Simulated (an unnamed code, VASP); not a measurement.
## InP: VASP beside the unnamed code

One calculation is typed for both programs; each brings its own data sets. How far apart do they land? The cell is taken from a series of runs on this material, whose earlier steps may have relaxed, scaled, displaced or heated it; both programs get it as it stands.

Calculated with the unnamed code; plane waves, with VASP 6.6.1 beside it; zone-centre phonons at LDA.

In doubt: the program warns that the response may not be converged on this k-mesh (step 3), which bears on dielectric and field responses.

## 1. Set-up

The structure is cubic, space group F-43m (No. 216). Conventional cell: a = 5.861 Å, b = 5.861 Å, c = 5.861 Å, α = 90.00°, β = 90.00°, γ = 90.00°. Nearest to In lie 4 P at 2.54 Å. Nearest to P lie 4 In at 2.54 Å. Farther neighbours are not listed.

Structure file:

```cif
data_structure
_symmetry_space_group_name_H-M 'P 1'
_symmetry_Int_Tables_number 1
_cell_length_a 4.1444
_cell_length_b 4.1444
_cell_length_c 4.1444
_cell_angle_alpha 60.000
_cell_angle_beta 60.000
_cell_angle_gamma 60.000
_cell_volume 50.33
loop_
_atom_site_label
_atom_site_type_symbol
_atom_site_fract_x
_atom_site_fract_y
_atom_site_fract_z
_atom_site_occupancy
In1 In 0.00000 0.00000 0.00000 1
P2 P 0.75000 0.75000 0.75000 1
```

## 2. VASP: zone-centre phonons, LDA

Second derivatives magnify differences that forces hide, and they need a tight electronic threshold.

Lines of VASP's logs that name or quote its potential files are left out.

Contents of INCAR:

```
SYSTEM = InP
PREC = Accurate
ENCUT = 500
EDIFF = 1E-08
NELM = 120
ISMEAR = 0
SIGMA = 0.01
LREAL = .FALSE.
ALGO = Normal
GGA = PW92
NBANDS = 15
LORBIT = 11
LWAVE = .FALSE.
LCHARG = .FALSE.
ISIF = 2
IBRION = 8
LEPSILON = .TRUE.
LASPH = .TRUE.
GGA_COMPAT = .FALSE.
EFERMI = MIDGAP
```

Contents of POSCAR:

```
InP
1.0
    0.0000000000      2.9305000000      2.9305000000
    2.9305000000      0.0000000000      2.9305000000
    2.9305000000      2.9305000000      0.0000000000
In P
1 1
Direct
    0.0000000000      0.0000000000      0.0000000000
    0.7500000000      0.7500000000      0.7500000000
```

Contents of KPOINTS:

```
Automatic mesh
0
Gamma
6 6 6
0 0 0
```

Potentials, in the order of the species: In_d and P (LDA family, release 64).

The run is started by

```sh
$ mpirun -np 1 vasp_std
```

Numbers of over 12 decimals in the logs are rounded to 6 here.

Log:

```text
[banner, memory and clock lines left out]
running    1 mpi-ranks, on    1 nodes
 distrk:  each k-point on    1 cores,    1 groups
 distr:  one band on    1 cores,    1 groups

 POSCAR found type information on POSCAR InP
 POSCAR found :  2 types and       2 ions
|                                                                             |
|               ----> ADVICE to this user running VASP <----                  |
|                                                                             |
|     You enforced a specific xc type in the INCAR file but a different       |
|     [... a line on the potential file left out ...]
|     I HOPE YOU KNOW WHAT YOU ARE DOING!                                     |
|                                                                             |

 LDA part: xc-table for (Slater(with rela. corr.)+PW92), standard interpolation
 POSCAR, INCAR and KPOINTS ok, starting setup
 FFT: planning ... GRIDC
 FFT: planning ... GRID_SOFT
 FFT: planning ... GRID
 WAVECAR not read
 entering main loop
       N       E                     dE             d eps       ncg     rms          rms(c)
DAV:   1     0.108626020747E+03    0.10863E+03   -0.83557E+03   480   0.132E+03
DAV:   2    -0.258014639506E+01   -0.11121E+03   -0.10675E+03   494   0.303E+02
DAV:   3    -0.988708280904E+01   -0.73069E+01   -0.72587E+01   641   0.793E+01
DAV:   4    -0.100805090725E+02   -0.19343E+00   -0.19335E+00   573   0.139E+01
DAV:   5    -0.100915297897E+02   -0.11021E-01   -0.11020E-01   773   0.293E+00    0.581E+00
DAV:   6    -0.969835779447E+01    0.39317E+00   -0.61260E-01   764   0.134E+01    0.347E+00
DAV:   7    -0.965612481709E+01    0.42233E-01   -0.14817E-01   709   0.320E+00    0.117E+00
DAV:   8    -0.965086379178E+01    0.52610E-02   -0.13376E-02   639   0.141E+00    0.379E-01
DAV:   9    -0.965063787182E+01    0.22592E-03   -0.11376E-03   670   0.410E-01    0.179E-01
DAV:  10    -0.965066776380E+01   -0.29892E-04   -0.14366E-04   740   0.132E-01    0.110E-01
DAV:  11    -0.965067233904E+01   -0.45752E-05   -0.27022E-05   748   0.817E-02    0.679E-02
DAV:  12    -0.965067001308E+01    0.23260E-05   -0.50522E-06   592   0.207E-02    0.121E-02
DAV:  13    -0.965066999020E+01    0.22878E-07   -0.42044E-07   613   0.357E-03    0.101E-02
DAV:  14    -0.965066996754E+01    0.22658E-07   -0.36643E-08   613   0.291E-03    0.300E-03
DAV:  15    -0.965066995775E+01    0.97893E-08   -0.33326E-08   599   0.167E-03
   1 F= -.96506700E+01 E0= -.96506700E+01  d E =0.000000E+00
 Linear response reoptimize wavefunctions to high precision
DAV:   1    -0.965066995787E+01   -0.11823E-09   -0.18536E-09   563   0.263E-04
DAV:   2    -0.965066995785E+01    0.26375E-10   -0.29412E-11   352   0.508E-05
 Linear response G [H, r] |phi>, progress :
  Direction:   1
       N       E                     dE             d eps       ncg     rms
RMM:   1    -0.489884142140E+02   -0.48988E+02    0.34797E+02   629   0.132E+02
RMM:   2    -0.655555925909E+02   -0.16567E+02   -0.16642E+01   898   0.324E+01
RMM:   3    -0.659625900747E+02   -0.40700E+00   -0.21473E+00   922   0.115E+01
RMM:   4    -0.659685832598E+02   -0.59932E-02   -0.30119E-01   926   0.465E+00
RMM:   5    -0.659855033011E+02   -0.16920E-01   -0.12247E-01   936   0.203E+00
RMM:   6    -0.659857312434E+02   -0.22794E-03   -0.16388E-02   972   0.753E-01
RMM:   7    -0.659858742140E+02   -0.14297E-03   -0.16037E-03   964   0.245E-01
RMM:   8    -0.659859055884E+02   -0.31374E-04   -0.36077E-04  1018   0.114E-01
RMM:   9    -0.659859203282E+02   -0.14740E-04   -0.47096E-05   962   0.390E-02
RMM:  10    -0.659859220264E+02   -0.16981E-05    0.62933E-05  1018   0.159E-02
RMM:  11    -0.659859291206E+02   -0.70942E-05    0.17736E-04   868   0.642E-03
RMM:  12    -0.659859219891E+02    0.71315E-05    0.12479E-04   806   0.267E-03
RMM:  13    -0.659859212270E+02    0.76209E-06   -0.11115E-04   741   0.139E-03
RMM:  14    -0.659859218668E+02   -0.63976E-06   -0.24037E-05   703   0.661E-04
RMM:  15    -0.659859206071E+02    0.12597E-05   -0.73235E-06   602   0.434E-04
RMM:  16    -0.659859200240E+02    0.58311E-06    0.21084E-06   541   0.295E-04
RMM:  17    -0.659859199915E+02    0.32449E-07   -0.77270E-06   480   0.247E-04
RMM:  18    -0.659859199881E+02    0.33933E-08   -0.41813E-07   448   0.206E-04
RMM:  19    -0.659859199896E+02   -0.14928E-08   -0.62884E-07   411   0.196E-04
RMM:  20    -0.659859199892E+02    0.45544E-09   -0.45911E-07   388   0.191E-04
RMM:  21    -0.659859199894E+02   -0.17017E-09   -0.63135E-07   380   0.190E-04
 Linear response G [H, r] |phi>, progress :
  Direction:   2
       N       E                     dE             d eps       ncg     rms
RMM:   1    -0.471599648271E+02   -0.47160E+02    0.33351E+02   623   0.130E+02
RMM:   2    -0.666981936606E+02   -0.19538E+02   -0.17474E+01   895   0.315E+01
[...]
RMM:  11    -0.439957831530E+01    0.24657E-07   -0.35343E-06   585   0.287E-04
RMM:  12    -0.439957831817E+01   -0.28669E-08   -0.18586E-07   498   0.169E-04
RMM:  13    -0.439957832029E+01   -0.21246E-08    0.41514E-07   341   0.701E-05
RMM:  14    -0.439957832011E+01    0.18059E-09    0.83052E-08   276   0.519E-05
 change of polarisation eV/A/(eV/A) component  3 :     0.805    -0.856     8.799
 dielectric tensor                  component  3 :     2.895    -3.078    32.634
[...]
RMM:  11    -0.514866103664E+01    0.14873E-05    0.58415E-07  2917   0.114E-03    0.115E-03
RMM:  12    -0.514866029988E+01    0.73677E-06   -0.36484E-06  2645   0.436E-04    0.271E-04
RMM:  13    -0.514866217745E+01   -0.18776E-05    0.28475E-07  2527   0.201E-04    0.234E-04
RMM:  14    -0.514866248245E+01   -0.30500E-06    0.54365E-07  1813   0.796E-05    0.338E-05
RMM:  15    -0.514866290316E+01   -0.42071E-06   -0.14748E-08   902   0.518E-05    0.399E-05
RMM:  16    -0.514866294635E+01   -0.43192E-07   -0.19103E-09   639   0.428E-05    0.293E-05
RMM:  17    -0.514866300281E+01   -0.56463E-07   -0.30449E-08   573   0.410E-05    0.587E-06
 change of polarisation eV/A/(eV/A) component  2 :     1.355    10.000     0.358
 dielectric tensor                  component  2 :     4.870    36.951     1.286
 Linear response to external field, progress :
  Direction:   3
       N       E                     dE             d eps       ncg     rms          rms(c)
RMM:   1    -0.214409794114E+01   -0.21441E+01   -0.11917E+01  1771   0.616E+00
RMM:   2    -0.507703912094E+01   -0.29329E+01   -0.50024E-02  2517   0.185E+00    0.260E+00
RMM:   3    -0.505250630802E+01    0.24533E-01   -0.27268E-02  2632   0.119E+00    0.154E+00
RMM:   4    -0.513804265744E+01   -0.85536E-01   -0.32695E-02  2477   0.135E+00    0.239E-01
RMM:   5    -0.514290509225E+01   -0.48624E-02   -0.39850E-03  2648   0.497E-01    0.143E-01
RMM:   6    -0.514752164483E+01   -0.46166E-02   -0.10685E-03  2573   0.164E-01    0.284E-02
RMM:   7    -0.514842773596E+01   -0.90609E-03   -0.33394E-04  2776   0.686E-02    0.233E-02
RMM:   8    -0.514873994160E+01   -0.31221E-03   -0.29331E-04  2674   0.302E-02    0.789E-03
RMM:   9    -0.514865350093E+01    0.86441E-04   -0.12451E-04  2838   0.968E-03    0.478E-03
RMM:  10    -0.514866242467E+01   -0.89237E-05    0.40596E-06  2849   0.284E-03    0.173E-03
RMM:  11    -0.514866095629E+01    0.14684E-05   -0.11242E-05  2922   0.114E-03    0.115E-03
RMM:  12    -0.514866014629E+01    0.81001E-06   -0.66108E-07  2633   0.436E-04    0.270E-04
RMM:  13    -0.514866204162E+01   -0.18953E-05   -0.13806E-06  2543   0.201E-04    0.236E-04
RMM:  14    -0.514866235947E+01   -0.31785E-06   -0.22170E-06  1820   0.792E-05    0.297E-05
RMM:  15    -0.514866277953E+01   -0.42007E-06   -0.92867E-09   893   0.518E-05    0.376E-05
RMM:  16    -0.514866282695E+01   -0.47416E-07   -0.19121E-09   637   0.427E-05    0.270E-05
RMM:  17    -0.514866288422E+01   -0.57268E-07   -0.30434E-08   576   0.410E-05    0.615E-06
 change of polarisation eV/A/(eV/A) component  3 :     1.081     0.651    10.000
 dielectric tensor                  component  3 :     3.885     2.341    36.951
 Linear response DOF=           2
 Linear response progress:
  Degree of freedom:   1/  2
       N       E                     dE             d eps       ncg     rms          rms(c)
RMM:   1    -0.234675580077E+00   -0.23468E+00   -0.71951E-02  1861   0.505E+00
RMM:   2    -0.237305506808E+00   -0.26299E-02   -0.14895E-02  2327   0.108E+00    0.919E-02
RMM:   3    -0.237238384352E+00    0.67122E-04   -0.19143E-03  2557   0.336E-01    0.462E-02
[... 4 lines left out ...]
RMM:   8    -0.237008638383E+00    0.49854E-05   -0.37796E-05  2733   0.191E-03    0.279E-04
RMM:   9    -0.237005670711E+00    0.29677E-05   -0.17934E-05  2738   0.876E-04    0.650E-05
RMM:  10    -0.237004766028E+00    0.90468E-06   -0.10231E-05  2895   0.382E-04    0.346E-05
RMM:  11    -0.237004178386E+00    0.58764E-06   -0.37932E-06  2803   0.197E-04    0.125E-05
RMM:  12    -0.237004329604E+00   -0.15122E-06   -0.43182E-06  2679   0.117E-04    0.207E-05
RMM:  13    -0.237004003555E+00    0.32605E-06   -0.10285E-06  2872   0.669E-05    0.614E-06
RMM:  14    -0.237004010723E+00   -0.71684E-08   -0.88714E-07  2676   0.429E-05    0.780E-06
RMM:  15    -0.237003949819E+00    0.60904E-07   -0.39004E-07  2603   0.291E-05    0.322E-06
RMM:  16    -0.237003927864E+00    0.21955E-07   -0.20705E-07  2003   0.215E-05    0.183E-06
RMM:  17    -0.237003920414E+00    0.74503E-08   -0.16337E-07  1580   0.176E-05    0.105E-06
RMM:  18    -0.237003908524E+00    0.11891E-07   -0.74753E-08  1405   0.154E-05    0.947E-07
RMM:  19    -0.237003904546E+00    0.39774E-08   -0.47323E-08  1355   0.142E-05    0.859E-07
 first order change of Fermi-energy   0.63598E+00
 force on displaced ion       1 direction 1 :  -7.924   0.000   0.000
 Born effective charge ion    1 direction 1 :   2.605   0.000   0.000
 Linear response progress:
  Degree of freedom:   2/  2
       N       E                     dE             d eps       ncg     rms          rms(c)
RMM:   1    -0.500881093057E-01   -0.50088E-01    0.36446E-02  2919   0.182E+00
RMM:   2    -0.483345184966E-01    0.17536E-02   -0.46105E-04  2262   0.638E-01    0.150E-01
RMM:   3    -0.488732940746E-01   -0.53878E-03   -0.15586E-03  2545   0.271E-01    0.581E-02
RMM:   4    -0.491144009943E-01   -0.24111E-03   -0.21373E-04  2590   0.103E-01    0.178E-02
RMM:   5    -0.491424370289E-01   -0.28036E-04   -0.22056E-05  2697   0.308E-02    0.108E-02
RMM:   6    -0.491345497284E-01    0.78873E-05   -0.74746E-06  2661   0.109E-02    0.400E-03
RMM:   7    -0.491336157515E-01    0.93398E-06   -0.59179E-07  2665   0.404E-03    0.161E-03
RMM:   8    -0.491361575240E-01   -0.25418E-05   -0.43417E-07  2699   0.153E-03    0.433E-04
RMM:   9    -0.491362349537E-01   -0.77430E-07    0.16342E-06  2924   0.505E-04    0.206E-04
RMM:  10    -0.491363189886E-01   -0.84035E-07    0.31815E-07  2758   0.212E-04    0.517E-05
RMM:  11    -0.491363952379E-01   -0.76249E-07   -0.37103E-08  2874   0.800E-05    0.270E-05
RMM:  12    -0.491364183107E-01   -0.23073E-07    0.95723E-08  2825   0.360E-05    0.116E-05
RMM:  13    -0.491363973012E-01    0.21009E-07   -0.70070E-09  2655   0.174E-05    0.108E-05
RMM:  14    -0.491363976349E-01   -0.33366E-09   -0.30187E-09  2389   0.933E-06    0.195E-06
 first order change of Fermi-energy  -0.63549E+00
 force on displaced ion       2 direction 1 :  -7.875   0.000   0.000
 Born effective charge ion    2 direction 1 :  -3.238   0.000   0.000
 Born effective charges drift removed
 Linear response finished
```

Parts of OUTCAR (step 2):

```text
ion  position               nearest neighbor table
   1  0.000  0.000  0.000-   2 2.54   2 2.54   2 2.54   2 2.54
   2  0.750  0.750  0.750-   1 2.54   1 2.54   1 2.54   1 2.54

  LATTYP: Found a face centered cubic cell.
 ALAT       =     5.8610000000

 Subroutine GETGRP returns: Found 24 space group operations
 (whereof 24 operations were pure point group operations)

The static configuration has the point symmetry T_d .

 Found     16 irreducible k-points:

   k-points           NKPTS =     16   k-points in BZ     NKDIM =     16   number of bands    NBANDS=     15

   dimension x,y,z NGX =    30 NGY =   30 NGZ =   30
   dimension x,y,z NGXF=    60 NGYF=   60 NGZF=   60

   ENCUT  =  500.0 eV  36.75 Ry    6.06 a.u.   7.56  7.56  7.56*2*pi/ulx,y,z

   NELECT =      18.0000    total number of electrons

 k-points in reciprocal lattice and weights: Automatic mesh
   0.00000000  0.00000000  0.00000000       0.005
   0.16666667  0.00000000  0.00000000       0.037
   0.33333333  0.00000000  0.00000000       0.037
   0.50000000  0.00000000  0.00000000       0.019
   0.16666667  0.16666667  0.00000000       0.028
   0.33333333  0.16666667  0.00000000       0.111
   0.50000000  0.16666667  0.00000000       0.111
  -0.33333333  0.16666667  0.00000000       0.111
  -0.16666667  0.16666667  0.00000000       0.056
[...]
-0.33333333  0.33333333  0.16666667       0.111
  -0.33333333  0.50000000  0.16666667       0.056

 average (electrostatic) potential at core
       1 -95.2445       2 -84.0043

  Total       -0.3810340     -0.3810340     -0.3810340     -0.0000000      0.0000000      0.0000000
  in kB      -12.1288359    -12.1288359    -12.1288359     -0.0000000      0.0000000      0.0000000
  external PRESSURE =     -12.1288359 kB  Pullay stress =       0.0000000 kB

  energy-cutoff  :      500.00
  volume of cell :       50.33
      direct lattice vectors                 reciprocal lattice vectors
     0.000000000  2.930500000  2.930500000    -0.170619348  0.170619348  0.170619348
     2.930500000  0.000000000  2.930500000     0.170619348 -0.170619348  0.170619348
     2.930500000  2.930500000  0.000000000     0.170619348  0.170619348 -0.170619348

 POSITION                                       TOTAL-FORCE (eV/Angst)
 -----------------------------------------------------------------------------------
      0.00000      0.00000      0.00000        -0.000000     -0.000000     -0.000000
      4.39575      4.39575      4.39575         0.000000      0.000000      0.000000
 -----------------------------------------------------------------------------------
    total drift:                               -0.000000     -0.000000     -0.000000

 MACROSCOPIC STATIC DIELECTRIC TENSOR (including local field effects in DFT)
 ------------------------------------------------------
          36.951220     0.000000     0.000000
          -0.000000    36.951220    -0.000000
           0.000000     0.000000    36.951220
 ------------------------------------------------------

 PIEZOELECTRIC TENSOR (including local field effects)  for field in x, y, z        (C/m^2)
          XX          YY          ZZ          XY          YZ          ZX
  --------------------------------------------------------------------------------
  x    -0.00000     0.00000    -0.00000     0.00000     1.09655    -0.00000
  y     0.00000     0.00000    -0.00000    -0.00000     0.00000     1.09655
  z     0.00000     0.00000     0.00000     1.09655     0.00000     0.00000

 BORN EFFECTIVE CHARGES (including local field effects) (in |e|, cummulative output)
 ---------------------------------------------------------------------------------
 ion    1
    1     2.92504    -0.00000    -0.00000
    2     0.00000     2.92504    -0.00000
    3     0.00000     0.00000     2.92504
 ion    2
    1    -2.92504     0.00000     0.00000
    2    -0.00000    -2.92504     0.00000
    3     0.00000     0.00000    -2.92504

 Eigenvectors and eigenvalues of the dynamical matrix
 ----------------------------------------------------

   1 f  =    8.888623 THz    55.848867 2PiTHz  296.492556 cm-1    36.760375 meV
             X         Y         Z           dx          dy          dz
      0.000000  0.000000  0.000000    -0.462053    0.000000    0.000000
      4.395750  4.395750  4.395750     0.886853    0.000000    0.000000

   2 f  =    8.888623 THz    55.848867 2PiTHz  296.492556 cm-1    36.760375 meV
             X         Y         Z           dx          dy          dz
      0.000000  0.000000  0.000000     0.000000   -0.462053    0.000000
      4.395750  4.395750  4.395750     0.000000    0.886853    0.000000

   3 f  =    8.888623 THz    55.848867 2PiTHz  296.492556 cm-1    36.760375 meV
             X         Y         Z           dx          dy          dz
      0.000000  0.000000  0.000000     0.000000    0.000000   -0.462053
      4.395750  4.395750  4.395750     0.000000    0.000000    0.886853

   4 f/i=    0.011313 THz     0.071081 2PiTHz    0.377356 cm-1     0.046786 meV
             X         Y         Z           dx          dy          dz
      0.000000  0.000000  0.000000    -0.886853    0.000000    0.000000
      4.395750  4.395750  4.395750    -0.462053    0.000000    0.000000

   5 f/i=    0.011313 THz     0.071081 2PiTHz    0.377356 cm-1     0.046786 meV
             X         Y         Z           dx          dy          dz
      0.000000  0.000000  0.000000     0.000000    0.886853    0.000000
      4.395750  4.395750  4.395750     0.000000    0.462053    0.000000

   6 f/i=    0.011313 THz     0.071081 2PiTHz    0.377356 cm-1     0.046786 meV
             X         Y         Z           dx          dy          dz
      0.000000  0.000000  0.000000     0.000000    0.000000    0.886853
      4.395750  4.395750  4.395750     0.000000    0.000000    0.462053

 MACROSCOPIC STATIC DIELECTRIC TENSOR IONIC CONTRIBUTION
 ------------------------------------------------------
           3.893631     0.000000    -0.000000
           0.000000     3.893631    -0.000000
          -0.000000    -0.000000     3.893631
 ------------------------------------------------------

 ELASTIC MODULI CONTR FROM IONIC RELAXATION (kBar)
 Direction    XX          YY          ZZ          XY          YZ          ZX
 --------------------------------------------------------------------------------
 XX          -0.0000     -0.0000     -0.0000      0.0000      0.0000      0.0000
 YY          -0.0000     -0.0000     -0.0000      0.0000      0.0000      0.0000
 ZZ          -0.0000     -0.0000     -0.0000      0.0000      0.0000      0.0000
 XY           0.0000      0.0000      0.0000   -209.7154      0.0000      0.0000
 YZ           0.0000      0.0000      0.0000      0.0000   -209.7154      0.0000
 ZX           0.0000      0.0000      0.0000      0.0000      0.0000   -209.7154
 --------------------------------------------------------------------------------

 PIEZOELECTRIC TENSOR IONIC CONTR  for field in x, y, z        (C/m^2)
          XX          YY          ZZ          XY          YZ          ZX
  --------------------------------------------------------------------------------
  x     0.00000     0.00000     0.00000     0.00000    -0.85029     0.00000
  y     0.00000     0.00000     0.00000     0.00000    -0.00000    -0.85029
  z     0.00000     0.00000     0.00000    -0.85029     0.00000     0.00000
```

With a direct gap this small, the dielectric response converges slowly with the mesh, so tensor and charges are uncertain; a mesh that holds the point of the least gap tends to give too large a tensor.

## Correction: too coarse a k mesh for the dielectric tensor

The dielectric tensor of VASP's phonon run in step 2 comes from a 6×6×6 mesh. It converges far more slowly with the k mesh than the energy does, because the transitions with the least energy weigh most and often lie in a small part of the zone. Only denser meshes can show how much.

The rerun has a denser mesh (without the modes, to save time). Changes to INCAR:

```diff
-IBRION = 8
```

KPOINTS:

```
Automatic mesh
0
Gamma
48 48 48
0 0 0
```

VASP rounds the bands to 16 for these ranks. The runs side by side:

| run | k mesh | ε∞ xx | Born charge xx of the first In (e) | Born charge xx of the first P (e) |
| --- | --- | --- | --- | --- |
| first run | 6×6×6 | 36.951 | 2.925 | -2.925 |
| the same again | 6×6×6 | 36.952 | 2.925 | -2.925 |
| test | 9×9×9 | 18.544 | 2.592 | -2.592 |
| test | 12×12×12 | 14.318 | 2.527 | -2.527 |
| test | 18×18×18 | 12.356 | 2.503 | -2.503 |
| test | 24×24×24 | 11.965 | 2.500 | -2.500 |
| test | 36×36×36 | 11.819 | 2.499 | -2.499 |
| rerun | 48×48×48 | 11.800 | 2.498 | -2.498 |

The last step of the series changes these results by at most 0.019 in ε∞ and 0.001 e, which is about how well the rerun is converged in this setting. The first run was on 1 MPI rank of AMD EPYC 9R45 (Zen 5), shared host. The new runs used another build of VASP 6.6.1, and the rerun was on 8 MPI ranks of AMD EPYC (Zen 3) in a virtual machine, shared host.

ε∞ xx goes from 36.951 to 11.800 (-68.1 %), the Born charge xx of the first In goes from 2.925 to 2.498 e (-14.6 %) and the Born charge xx of the first P goes from -2.925 to -2.498 e (-14.6 %). The new values replace the first ones. The other numbers above are still those of the first settings.

(Part 1 of 2 ends here.)

[Lines on the potential files, build, host, timing and source positions are cut from VASP's logs without a mark.]

[Logs are printed without paths, hosts, clocks, repeated set-up lines and the standing remarks that a program may print on its own settings, such as how far it seeks lower states.]

[Hosts, paths, dates, database ids (printed as entryN), source tags and the programs' standing remarks are cut or masked in the printed files.]
